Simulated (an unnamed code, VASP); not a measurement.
## TiNb2 (Nb-Ti-Nb stack, (111) layers) in two plane-wave programs

One calculation is typed for both programs; each brings its own data sets. How far apart do they land? Of the first pair: The structure shown is the start of the unnamed-code relaxation below; VASP solves that cell, so the two are compared at the walk's first step.

Method: plane waves, with VASP 6.6.1 beside it; PBEsol, in the unnamed code.

## Step 1: The structure

The cell holds 3 atoms: 2 Nb and 1 Ti. Its edges and angles: a = 2.923 Å, b = 2.923 Å, c = 33.345 Å, α = 90.0°, β = 90.0°, γ = 120.0°. It derives from TiNb2. Vacuum lies along c. The height across the vacuum is the one that the program set for its solve, not the one typed.

## Step 2: unnamed code: relaxation, PBEsol

The unnamed code runs on its PAW soft_1 files.

The two programs are compared at the cell with which this relaxation starts, whose forces are those of its first step.

The input, input.yaml:

```yaml
crystal:
  lattice:
    - [2.92265, 0.0, 0.0]
    - [-1.46133, 2.53109, 0.0]
    - [0.0, 0.0, 15.77267]
  atoms:
    - { symbol: Nb, position: [0.0, 0.0, 0.34870435] }
    - { symbol: Ti, position: [0.33333333, 0.66666667, 0.5] }
    - { symbol: Nb, position: [0.66666667, 0.33333333, 0.65129565] }
  periodic: [true, true, false]
kpoints:
  mp_grid: { grid: [12, 12, 1] }
hamiltonian:
  xc: pbesol
  pseudopotentials: { kind: paw, paw: { folder: soft_1 }, xc_functional: pbe }
scf:
  occupations: { method: gaussian, width: 0.1 }
output:
  forces: true
  stress: true
  eigenvalues: true
relax:
  adjacent_minimum: "off"
  f_tol: 0.005
  max_steps: 80
  cell: { stress_2d_tol: 0.02 }
```

Launch:

```sh
dft run input.yaml --threads 4 --pin off --max-ram 12288MiB --backend cpu --events-out ev --progress --plain --runs-dir out
```

Some long numbers in the logs are rounded to 6 decimals here.

Log:

```text
Warning: crystal.periodic: the lattice vector that does not repeat stood 0.000° off the slab's normal, 15.773 Å along it as the deck builds it. The run solves the slab on a vector along the normal, 33.345 Å long, with every atom where it was (on the deck's vector they left 11.00 Å outside them, and the widest stretch free of ions among them is 2.39 Å). A fractional position that the run reports is one of the run's ce [...]
crystal.periodic: the lattice vector that does not repeat stood 0.000° off the slab's normal, 15.773 Å along it as the deck builds it. The run solves the slab on a vector along the normal, 33.345 Å long, with every atom where it was (on the deck's vector they left 11.00 Å outside them, and the widest stretch free of ions among them is 2.39 Å). A fractional position that the run reports is one of the run's cell, which [...]
Engine: dft, aarch64-unknown-linux-gnu
Pseudopotentials: kind: paw
Pseudopotential: Nb, paw, valence charge 13, recommended cutoff 420 eV (normal), soft_1/Nb.paw
Pseudopotential: Ti, paw, valence charge 12, recommended cutoff 420 eV (normal), soft_1/Ti.paw
Functional definition: PBEsol
  exchange = pbesol_x
  correlation = pbesol_c
Crystal: 3 atoms, lattice volume = 246.672 Å³
Basis set: ecut = 420 eV, 4791 PW (Γ), exchange–correlation on 40×40×450 points (8 copies of the dense FFT grid, shifted against one another)
Bands: 23, of which v1, the nominal top of the filled ones, is band 19 counted from 1 (18 counted from 0)
Symmetry: 12 space group operations
Space group: P-3m1 (ITA 164), of the structure as read, at distance tolerance 6.3e-5 Å
k-points: 19 of 144
Non-local potential: Nb, projectors of the file, l = 0: 3, l = 1: 2, l = 2: 2, l = 3: 1
Non-local potential: Ti, projectors of the file, l = 0: 3, l = 1: 2, l = 2: 3, l = 3: 1
PAW form: soft (Blöchl's): semilocal exchange-correlation on the pseudo side does not see the compensation charge
PAW frozen core: Nb, regenerated for the run's functional, and the local potential with it (the file was generated under x = pbe(κ = 0.804, μ = 0.219515), c = pbe(β = 0.066725))
PAW frozen core: Ti, regenerated for the run's functional, and the local potential with it (the file was generated under x = pbe(κ = 0.804, μ = 0.219515), c = pbe(β = 0.066725))
PAW one-centre angular grid: Nb, 590 points (default); XC on 64 Gauss nodes
PAW one-centre angular grid: Ti, 590 points (default); XC on 64 Gauss nodes
Initial density: superposition of atomic densities (neutral atoms: chi_scale 0, normalization atom)
Initial wavefunctions: pseudopotential atomic-orbital guess
Functional: x = pbesol(κ = 0.804, μ = 0.123457), c = pbesol(β = 0.046)
SCF iter   1: F=—  HF=-11467.067906 eV  |F-HF|=—  |Δ(HF+E_count)|=         —  Δρ=7.23e-2  dr2=9.51e1  ethr=3.10e-3  ⟨swp⟩=10.5  Hψ=3192  notcnv=0
[...]
SCF iter   7: F=-11462.294075 eV  HF=-11462.294075 eV  |F-HF|=1.47e-8  |Δ(HF+E_count)|=   4.21e-8  Δρ=2.07e-6  dr2=1.26e-8  ethr=7.89e-10  ⟨swp⟩=5.4  Hψ=1555  notcnv=0
SCF 4 converged in 7 iterations: F = -11462.294075 eV  dr2 = 1.26e-8
relax step   4: F+E_penalty+E_count = -11462.29407500 eV  Δ(F+E_penalty+E_count) = -8.684e-3 eV  max|allowed force component| = 4.309e-2 eV/Å  Δτ_max = 0.0255 Å  P = -0.497 N/m  Ω = 227.492 Å³  energy of the carried Pulay correction = +4.667e-4 eV  fix = [c, alpha, beta]  reactions: c -0.000 N/m  (7 SCF iters, dr2 threshold 3.00e-7 eV, accepted)
[...]
relax step   5: F+E_penalty+E_count = -11462.29550767 eV  Δ(F+E_penalty+E_count) = -1.433e-3 eV  max|allowed force component| = 1.726e-3 eV/Å  Δτ_max = 0.0162 Å  P = -0.048 N/m  Ω = 226.074 Å³  energy of the carried Pulay correction = +5.027e-4 eV  fix = [c, alpha, beta]  reactions: c -0.000 N/m  (6 SCF iters, dr2 threshold 2.83e-7 eV, accepted)
[...]
relax step   6: F+E_penalty+E_count = -11462.29551338 eV  Δ(F+E_penalty+E_count) = -5.706e-6 eV  max|allowed force component| = 5.197e-4 eV/Å  Δτ_max = 0.0000 Å  P = +0.007 N/m  Ω = 225.987 Å³  energy of the carried Pulay correction = +5.049e-4 eV  fix = [c, alpha, beta]  reactions: c +0.000 N/m  (4 SCF iters, dr2 threshold 2.67e-9 eV, accepted)
[...]
relax step   7: F+E_penalty+E_count = -11462.29494926 eV  Δ(F+E_penalty+E_count) = +5.641e-4 eV  max|allowed force component| = 6.182e-4 eV/Å  Δτ_max = 0.0000 Å  P = +0.010 N/m  Ω = 225.987 Å³  fix = [c, alpha, beta]  reactions: c +0.000 N/m  stress off target by 1.00e-2 N/m on what of the cell is left free  SCF on the basis re-selected at this cell (its energy is not comparable with the rows above)  (8 SCF iters)
basis re-selected at this cell: Δ(F+E_penalty+E_count) = +5.641e-4 eV, ΔP = +0.003 N/m vs the last step (what re-selecting the basis moved, of the pressure what is left beyond the Pulay correction that the steps carried, after the strain that the cell walked since its last selection, with what the two solves' SCF thresholds leave and, on support functions, any second-order correction that the steps lacked; it is no m [...]
SCF converged after 8 iterations
Free energy (F): -11462.294949 eV
Harris-Foulkes:  -11462.294949 eV  (|F-HF|=4.37e-11)
Internal energy: -11462.268584 eV  (E = F + TS)
E sigma→0 (E₀):  -11462.281767 eV
Entropy (-TS):   -0.026365 eV (-8.788 meV/atom)
Fermi energy:    -5.042806 eV
--- Per-component energies (eV) ---
  E_band       = -1105.997094
  E_kinetic    = 1029.181442
  E_local      = -117230.579350  (includes V_loc(G=0)·N_el)
  E_nonlocal   = 258.368151
  E_hartree    = 57896.931798
  E_xc         = -443.368738
  E_vxc        = -543.677801  (∫ρ·V_xc dr)
  E_paw        = -7071.233535  (= ΣΔE_a)
  E_vpaw       = -413.153294  (= ΣTr[D̂ρ^β])
  E_aug_tail   = 0.000005  (compensation charges beyond the density's cutoff)
  E_ewald      = 54097.914841
  E_core_change = 0.516804  (= ΣΔE_core)
  E_smearing   = -0.026365  (= −TS)
  E_closure    = -0.000000  (closes the sum)
  Σ components = -11462.294949   (vs F -11462.294949, Δ=0.00e0)
--- Forces (eV/Å), atoms counted from 1 ---
  atom   1  Nb     0.00000000    -0.00000000    -0.00061822
  atom   2  Ti     0.00000000     0.00000000     0.00000000
  atom   3  Nb    -0.00000000     0.00000000     0.00061822
  max |Σ_I F_I| component: 4.63e-18 eV/Å
--- 2D stress c σ (N/m, compression-positive) ---
        0.009997      -0.000000       0.000000
       -0.000000       0.009997      -0.000000
        0.000000      -0.000000       0.000000
  P = ½ c Tr σ = 0.0100 N/m
--- Band table (eV; the first three rows and the last of 19) ---
  k-point 0: bands = [... 15 lower, -6.0771, -5.3361, -4.7626, -4.5781, -4.5781, -4.4279, -4.4279, -4.2528]
  k-point 1: bands = [... 15 lower, -6.0476, -5.2359, -5.0054, -4.8692, -4.5786, -4.5455, -4.3397, -4.1699]
  k-point 2: bands = [... 15 lower, -6.1037, -5.5257, -5.3660, -5.2308, -5.1676, -4.6518, -4.0770, -3.6958]
  k-point 18: bands = [... 15 lower, -5.8186, -5.8186, -5.6361, -5.1663, -5.1387, -5.1387, -5.1381, -3.0302]
--- Relaxed structure (6 steps of the walk, 6 accepted, 1 SCFs on fresh bases) ---
  F+E_penalty+E_count = -11462.29494926 eV   max|allowed force component| = 6.182e-4 eV/Å   (the final SCF, on the basis selected at the relaxed cell)
  cell:  # Å, volume = 225.9871 Å³
    - [2.797428, 2.763066890878651e-6, 0]
    - [-1.398716, 2.422642, 0]
    - [0, 0, 33.345345439542]
  atoms:
    - { symbol: Nb, position: [0, 0, 0.163867] }
    - { symbol: Ti, position: [0.333333, 0.666667, 0.236505] }
    - { symbol: Nb, position: [0.666667, 0.333333, 0.309142] }
```

Run time: 20 s. Hardware: 4 threads of Arm Neoverse V1, shared host; peak memory 0.6 GiB.

## Step 3: VASP: single point, PBEsol, start cell, pair 1

The same cell, functional, mesh and smearing now go to VASP, with its own data sets.

Lines of VASP's logs that name or quote its potential files are left out.

The input, INCAR:

```
SYSTEM = TiNb2
PREC = Accurate
ENCUT = 400
EDIFF = 1E-06
NELM = 120
ISMEAR = 0
SIGMA = 0.1
LREAL = .FALSE.
ALGO = Normal
GGA = PS
NBANDS = 25
LASPH = .TRUE.
LORBIT = 11
LWAVE = .FALSE.
LCHARG = .FALSE.
ISIF = 2
LDIPOL = .TRUE.
IDIPOL = 3
DIPOL = 0.5 0.5 0.237
LVHAR = .TRUE.
GGA_COMPAT = .FALSE.
NELMDL = -8
KPAR = 2
```

The input, POSCAR:

```
TiNb2
1.0
    2.9226500000      0.0000030000      0.0000000000
   -1.4613280000      2.5310880000      0.0000000000
    0.0000000000      0.0000000000     33.3453450000
Nb Ti
2 1
Direct
    0.0000000000      0.0000000000      0.1649405337
    0.6666666667      0.3333333333      0.3080691173
    0.3333333333      0.6666666667      0.2365048255
```

The input, KPOINTS:

```
Automatic mesh
0
Gamma
12 12 1
0 0 0
```

PAW data sets: Nb_sv and Ti_sv (PBE family, release 64).

Launch:

```sh
mpirun -np 2 vasp_std
```

Log:

```text
[banner, memory and clock lines left out]
running    2 mpi-ranks, on    1 nodes
 distrk:  each k-point on    1 cores,    2 groups
 distr:  one band on    1 cores,    1 groups

 POSCAR found type information on POSCAR NbTi
 POSCAR found :  2 types and       3 ions
|                                                                             |
|               ----> ADVICE to this user running VASP <----                  |
|                                                                             |
|     You enforced a specific xc type in the INCAR file but a different       |
|     [... a line on the potential file left out ...]
|     I HOPE YOU KNOW WHAT YOU ARE DOING!                                     |
|                                                                             |

 LDA part: xc-table for (Slater+PW92), standard interpolation
 POSCAR, INCAR and KPOINTS ok, starting setup
 FFT: planning ... GRIDC
 FFT: planning ... GRID_SOFT
 FFT: planning ... GRID
 WAVECAR not read
 entering main loop
       N       E                     dE             d eps       ncg     rms          rms(c)
DAV:   1     0.282162932910E+03    0.28216E+03   -0.19576E+04  1382   0.109E+03
DAV:   2     0.106620541658E+02   -0.27150E+03   -0.26699E+03  1118   0.380E+02
DAV:   3    -0.262666328254E+02   -0.36929E+02   -0.36056E+02  1748   0.988E+01
DAV:   4    -0.302208830699E+02   -0.39543E+01   -0.38769E+01  1465   0.306E+01
DAV:   5    -0.305576201701E+02   -0.33674E+00   -0.33504E+00  1500   0.838E+00
DAV:   6    -0.305698587763E+02   -0.12239E-01   -0.12125E-01  1506   0.173E+00
DAV:   7    -0.305704887586E+02   -0.62998E-03   -0.62697E-03  1540   0.342E-01
DAV:   8    -0.305705235052E+02   -0.34747E-04   -0.34710E-04  1593   0.718E-02    0.133E+01
DAV:   9    -0.276401179489E+02    0.29304E+01   -0.10308E+01  1177   0.237E+01    0.415E+00
DAV:  10    -0.282946873440E+02   -0.65457E+00   -0.79107E+00  1572   0.140E+01    0.826E+00
DAV:  11    -0.274658234961E+02    0.82886E+00   -0.43183E+00  1454   0.858E+00    0.226E+00
DAV:  12    -0.274810964328E+02   -0.15273E-01   -0.16608E-01  1204   0.296E+00    0.123E+00
DAV:  13    -0.274688431551E+02    0.12253E-01   -0.17075E-01  1576   0.175E+00    0.365E-01
DAV:  14    -0.274693213022E+02   -0.47815E-03   -0.93432E-03  1208   0.664E-01    0.122E-01
[...]
DAV:  20    -0.274721879590E+02   -0.84810E-04   -0.81924E-06  1046   0.133E-02    0.274E-03
DAV:  21    -0.274722297173E+02   -0.41758E-04   -0.35551E-06   879   0.768E-03    0.262E-03
DAV:  22    -0.274722423024E+02   -0.12585E-04   -0.74680E-07   797   0.534E-03    0.103E-03
DAV:  23    -0.274722548450E+02   -0.12543E-04   -0.32800E-07   700   0.305E-03    0.558E-04
DAV:  24    -0.274722585146E+02   -0.36696E-05   -0.10032E-07   595   0.241E-03    0.269E-04
DAV:  25    -0.274722600521E+02   -0.15375E-05   -0.43495E-08   566   0.131E-03    0.229E-04
DAV:  26    -0.274722613223E+02   -0.12702E-05   -0.41721E-08   560   0.124E-03    0.226E-04
DAV:  27    -0.274722617434E+02   -0.42105E-06   -0.22048E-08   559   0.929E-04
   1 F= -.27472262E+02 E0= -.27459070E+02  d E =-.263826E-01
```

From OUTCAR (step 3):

```text
ion  position               nearest neighbor table
   1  0.000  0.000  0.165-   3 2.92   3 2.92   3 2.92
   2  0.667  0.333  0.308-   3 2.92   3 2.92   3 2.92
   3  0.333  0.667  0.237-   2 2.92   1 2.92   1 2.92   2 2.92   2 2.92   1 2.92

  LATTYP: Found a hexagonal cell.
 ALAT       =     2.9226500000
 C/A-ratio  =    11.4092843823

 Subroutine GETGRP returns: Found 12 space group operations
 (whereof  6 operations were pure point group operations)

The static configuration has the point symmetry C_3v.
 The point group associated with its full space group is D_3d.

 Found     19 irreducible k-points:

   k-points           NKPTS =     19   k-points in BZ     NKDIM =     19   number of bands    NBANDS=     25

   dimension x,y,z NGX =    20 NGY =   20 NGZ =  224
   dimension x,y,z NGXF=    40 NGYF=   40 NGZF=  448

   ENCUT  =  400.0 eV  29.40 Ry    5.42 a.u.   4.77  4.77 54.38*2*pi/ulx,y,z

   NELECT =      38.0000    total number of electrons

 k-points in reciprocal lattice and weights: Automatic mesh
   0.00000000  0.00000000  0.00000000       0.007
   0.08333333  0.00000000  0.00000000       0.042
   0.16666667  0.00000000  0.00000000       0.042
   0.25000000  0.00000000  0.00000000       0.042
   0.33333333  0.00000000  0.00000000       0.042
   0.41666667  0.00000000  0.00000000       0.042
   0.50000000  0.00000000  0.00000000       0.021
   0.08333333  0.08333333  0.00000000       0.042
   0.16666667  0.08333333  0.00000000       0.083
[...]
0.33333333  0.25000000  0.00000000       0.083
   0.33333333  0.33333333  0.00000000       0.014

 dipolmoment           0.000000      0.000000     -0.000000 electrons x Angstroem

 average (electrostatic) potential at core
       1 -89.6722       2 -89.6722       3 -82.0371

 E-fermi :  -1.5331

 k-point     1 :       0.0000    0.0000    0.0000
  band No.  band energies     occupation
    ...
     13      -7.0240      2.00000
     14      -5.9173      2.00000
     15      -4.9161      2.00000
     16      -2.2321      2.00000
     17      -1.5871      1.55446
     18      -1.1508      0.00000
     19      -1.1508      0.00000
     20      -1.0963      0.00000
     21      -0.9285      0.00000
     22      -0.9285      0.00000
    ...

 k-point     2 :       0.0833    0.0000    0.0000
  band No.  band energies     occupation
    ...
     13      -6.8090      2.00000
     14      -5.6679      2.00000
     15      -4.7057      2.00000
     16      -2.2300      2.00000
     17      -1.5642      1.34032
     18      -1.4124      0.08768
     19      -1.3658      0.01798
     20      -1.0003      0.00000
     21      -0.9594      0.00000
     22      -0.9345      0.00000
    ...

 k-point     3 :       0.1667    0.0000    0.0000
  band No.  band energies     occupation
    ...
     16      -2.3582      2.00000
     17      -1.9903      2.00000
     18      -1.8195      1.99995
     19      -1.6244      1.80318
     20      -1.5555      1.24852
     21      -0.9095      0.00000
     22      -0.5632      0.00000
     23      -0.4782      0.00000
     24      -0.2665      0.00000
     25      -0.0715      0.00000

  Total       -4.6197880     -4.6197893     -1.8726980      0.0000007      0.0000000      0.0000000
  in kB      -30.0063455    -30.0063539    -12.1635065      0.0000048      0.0000000      0.0000000
  external PRESSURE =     -24.0587353 kB  Pullay stress =       0.0000000 kB

  energy-cutoff  :      400.00
  volume of cell :      246.67
      direct lattice vectors                 reciprocal lattice vectors
     2.922650000  0.000003000  0.000000000     0.342155033  0.197543795  0.000000000
    -1.461328000  2.531088000  0.000000000    -0.000000406  0.395086780  0.000000000
     0.000000000  0.000000000 33.345345000     0.000000000  0.000000000  0.029989193

 POSITION                                       TOTAL-FORCE (eV/Angst)
 -----------------------------------------------------------------------------------
      0.00000      0.00000      5.50000         0.000000     -0.000000      0.337518
      1.46132      0.84370     10.27267         0.000000      0.000000     -0.337518
     -0.00000      1.68739      7.88634         0.000000     -0.000000      0.000000
 -----------------------------------------------------------------------------------
    total drift:                               -0.000000      0.000000     -0.000014

  FREE ENERGIE OF THE ION-ELECTRON SYSTEM (eV)
  ---------------------------------------------------
  free  energy   TOTEN  =       -27.4722617434 eV

  energy  without entropy=      -27.4458791849  energy(sigma->0) =      -27.45907046

 vacuum level on the upper side and lower side of the slab         3.375         3.375

 total charge
# of ion       s       p       d       tot
------------------------------------------
    1        2.231   5.958   2.480  10.669
    2        2.231   5.958   2.480  10.669
    3        2.246   6.145   1.847  10.238
--------------------------------------------------
tot          6.708  18.060   6.807  31.576

[... 3 further parts left out ...]
```

The run ends at a pressure of -2.41 GPa, with forces up to 0.34 eV/Å.

## Step 4: Differences

Known differences besides the potentials themselves: the unnamed code cuts the interaction across the vacuum, VASP repeats the sheet with a dipole correction (LDIPOL); the cutoff is 420 eV in the unnamed code and 400 eV in VASP; the unnamed code makes its cores anew for this functional, VASP keeps those of its PBE data sets. Total energies have different zeros and are not compared.

Forces (eV/Å; atoms numbered as in POSCAR):

| atom | unnamed code x, y, z | VASP x, y, z |
| --- | --- | --- |
| Nb1 | 0.000, 0.000, 0.331 | 0.000, 0.000, 0.338 |
| Nb2 | 0.000, 0.000, -0.331 | 0.000, 0.000, -0.338 |
| Ti3 | 0.000, 0.000, 0.000 | 0.000, 0.000, 0.000 |

The forces differ by 3.0 meV/Å r.m.s., which is 1.9 % of the r.m.s. force of 0.159 eV/Å (both taken over all components). Where the cell holds vacuum, a pressure given here is an average over it and none of the material.

## Step 5: unnamed code: relaxation, PBEsol

This run makes the geometry at which the two programs are then compared.

The structure compared here is the end of the unnamed-code relaxation.

This is the run of step 2 again, met here at its other cell.

(Part 1 of 2 ends here.)

[Lines on the potential files, build, host, timing and source positions are cut from VASP's logs without a mark.]

[Logs are printed without paths, hosts, clocks, repeated set-up lines and the standing remarks that a program may print on its own settings, such as how far it seeks lower states.]

[Hosts, paths, dates, database ids (printed as entryN), source tags and the programs' standing remarks are cut or masked in the printed files.]
